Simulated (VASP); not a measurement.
Set up this calculation in VASP 6.6.1, as the native input.

| Property | Result |
| --- | --- |
| Task | G0W0 quasiparticle levels |
| Functional | LDA |
| Potentials or basis | VASP PAW LDA potentials, release 64 (Cu_GW, Cl_GW) |
| Cutoff | 500 eV |
| k mesh | 4 × 4 × 2 |
| Occupations | gaussian, width 0.01 eV |
| Spin | no spin polarisation |
| GW scheme | G0W0 |
| GW iterations | 1 |
| Cutoff of the response function | 150 |
| Frequency points | 50 |
| Empty bands | 354 |
| Further INCAR settings | ALGO = EVGW0; EDIFF = 1e-08; NBANDS = 372 |

CuCl:

```
Cu Cl
1.0
     3.91000    0.00000    0.00000
    -1.95500    3.38616    0.00000
     0.00000    0.00000    6.42000
Cu Cl
2 2
Direct
  0.66667 0.33333 0.50000
  0.33333 0.66667 0.00000
  0.66667 0.33333 0.88500
  0.33333 0.66667 0.38500
```

One way to write it, as run:

POSCAR

```
CuCl
1.0
    3.9100000000      0.0000000000      0.0000000000
   -1.9550000000      3.3861593288      0.0000000000
    0.0000000000      0.0000000000      6.4200000000
Cu Cl
2 2
Direct
    0.6666666667      0.3333333333      0.5000000000
    0.3333333333      0.6666666667      0.0000000000
    0.6666666667      0.3333333333      0.8850000000
    0.3333333333      0.6666666667      0.3850000000
```

INCAR.step1

```
SYSTEM = CuCl
  ALGO = Normal
  EDIFF = 1E-8
  ENCUT = 500
  ISMEAR = 0
  KPAR = 4
  LASPH = .True.
  LCHARG = .False.
  LREAL = .False.
  LWAVE = .True.
  NELM = 60
  PREC = Accurate
  SIGMA = 0.01
```

INCAR.step2

```
SYSTEM = CuCl
  ALGO = Exact
  EDIFF = 1E-8
  ENCUT = 500
  ISMEAR = 0
  ISTART = 1
  KPAR = 4
  LASPH = .True.
  LCHARG = .False.
  LOPTICS = .True.
  LREAL = .False.
  LWAVE = .True.
  NBANDS = 372
  NELM = 1
  PREC = Accurate
  SIGMA = 0.01
```

INCAR.step3

```
SYSTEM = CuCl
  ALGO = EVGW0
  EDIFF = 1E-8
  ENCUT = 500
  ENCUTGW = 150
  ISMEAR = 0
  ISTART = 1
  KPAR = 4
  LASPH = .True.
  LCHARG = .False.
  LREAL = .False.
  LWAVE = .False.
  NBANDS = 372
  NBANDSGW = 26
  NELMGW = 1
  NOMEGA = 50
  PREC = Accurate
  PRECFOCK = Fast
  SIGMA = 0.01
```

KPOINTS

```
k-points
0
Gamma
  4 4 2
  0 0 0
```

Potentials or basis: VASP PAW LDA potentials, release 64 (Cu_GW, Cl_GW).

Command:

```console
$ cat potpaw_LDA.64/Cu_GW/POTCAR potpaw_LDA.64/Cl_GW/POTCAR > POTCAR
$ cp INCAR.step1 INCAR
$ mpirun -np 4 vasp_std > vasp.out
$ cp INCAR.step2 INCAR
$ mpirun -np 4 vasp_std > vasp.out
$ cp INCAR.step3 INCAR
$ mpirun -np 4 vasp_std > vasp.out
```

It gave:

```yaml
Band_gap_on_the_k_mesh_mean-field_level: 0.31 eV, direct
Quasiparticle_gap: 1.61 eV
Least_direct_quasiparticle_gap: 1.61 eV
```

Caveat: the k mesh is coarse (spacing up to 0.49 Å⁻¹), so the values aren't converged; screening cutoff and mesh are small and nothing is extrapolated, so the quasiparticle values aren't converged.

It took 4.8 min on 4 MPI ranks on Intel(R) Xeon(R) Platinum 8488C (Sapphire Rapids), with other jobs on the host, peak memory 1.1 GiB a rank.

Refining the calculation:

There is a warning in the output of the VASP run above:

```
Automatic setting of frequency mesh for GW failed. Frequency mesh
properly not suitable for determining QP energies. Consider
increasing number of kpoints.
```

The frequency grid, with NOMEGA = 50 and OMEGAMAX left to VASP, is too coarse for a Kohn–Sham gap of 0.31 eV. The warning speaks of k-points, but it appears when OMEGAMAX/NOMEGA is more than about half the Kohn–Sham gap, and a denser frequency grid ends it on the same k mesh.

So the calculation was run again with these lines in the INCAR, all else as before:

```
NOMEGA = 208
OMEGAMAX = 30
```

The warning no longer appears. A third run, with NOMEGA = 320, tests whether that is enough.

|  | first run | second run | third run |
| --- | --- | --- | --- |
| quasiparticle gap (eV) | 1.61 | 1.36 | 1.30 |

The coarse grid made the gap 0.25 eV wider than the second run's. Refining further moves it by only 0.06 eV, so about 1.30 eV is the value to keep from these settings. The k mesh, the bands and the response cutoff are unchanged, so this says nothing about their convergence.

All runs used VASP 6.6.1, the later ones in a build with local bug fixes that don't change this comparison. The second took 31 min on one core of an Intel Xeon Platinum 8375C, on a shared host.
